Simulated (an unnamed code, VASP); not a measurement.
# Co in VASP and in the unnamed code

```
Co
1.0
     2.50188    0.00000    0.00000
    -1.25094    2.16670    0.00000
     0.00000    0.00000    8.17115
Co
4
Direct
  0.00000 0.00000 0.00000
  0.00000 0.00000 0.50000
  0.33333 0.66667 0.25000
  0.66667 0.33333 0.75000
```

Alike in both runs: task relaxation of cell and atoms; functional revPBE; k mesh 14 × 14 × 4; occupations fermi-dirac, width 0.1 eV; no spin polarisation.

|  | VASP | unnamed code |
| --- | --- | --- |
| version | VASP 6.6.1 | unnamed code |
| potentials or method | VASP PAW PBE potentials, release 64 (Co), cutoff 600 eV | plane waves (420 eV) with PAW, scalar-relativistic |
| valence electrons in the cell | 36 | 68 |

The unnamed code gave:

* relaxed volume (Å³/atom): 10.53
* relaxed cell length with the largest relative difference (Å): 8.018

Question: What did VASP give for the same quantities?

Answer: Relaxed volume (Å³/atom): 10.50; relaxed cell length with the largest relative difference (Å): 8.008.

VASP's potentials were made for PBE, not for revPBE. VASP's potentials hold 36 valence electrons a cell and the unnamed code's 68, so a difference there can come from the potentials and not from the codes.

Noted on VASP's run: too few bands were computed for a metal, which may touch its energy and stress.

A closer look at the VASP input:

The output of the VASP run above holds a warning:

```
Your highest band is occupied at some k-points! Unless you are
performing a calculation for an insulator or semiconductor, without
unoccupied bands, you have included TOO FEW BANDS!! Please increase
the parameter NBANDS in file INCAR to ensure that the highest band
is unoccupied at all k-points. It is always recommended to include
a few unoccupied bands to accelerate the convergence of
molecular-dynamics runs (even for insulators or semiconductors),
since the presence of unoccupied bands improves wavefunction
prediction and helps to suppress 'band-crossings'.
```

With 22 bands the highest one wasn't always empty. A run without an empty band can't tell whether further states should be occupied, and if they should, its results are off.

The run was repeated with this line in the INCAR, all else as before:

```
NBANDS = 31
```

The warning no longer appears.

|  | first run | second run |
| --- | --- | --- |
| relaxed volume per atom (Å³) | 10.50 | 10.50 |
| relaxed length of the third cell vector (Å) | 8.008 | 8.008 |

Here the values hardly move, which could only be known by checking.

Both runs used VASP 6.6.1, the later one in a build with local bug fixes.
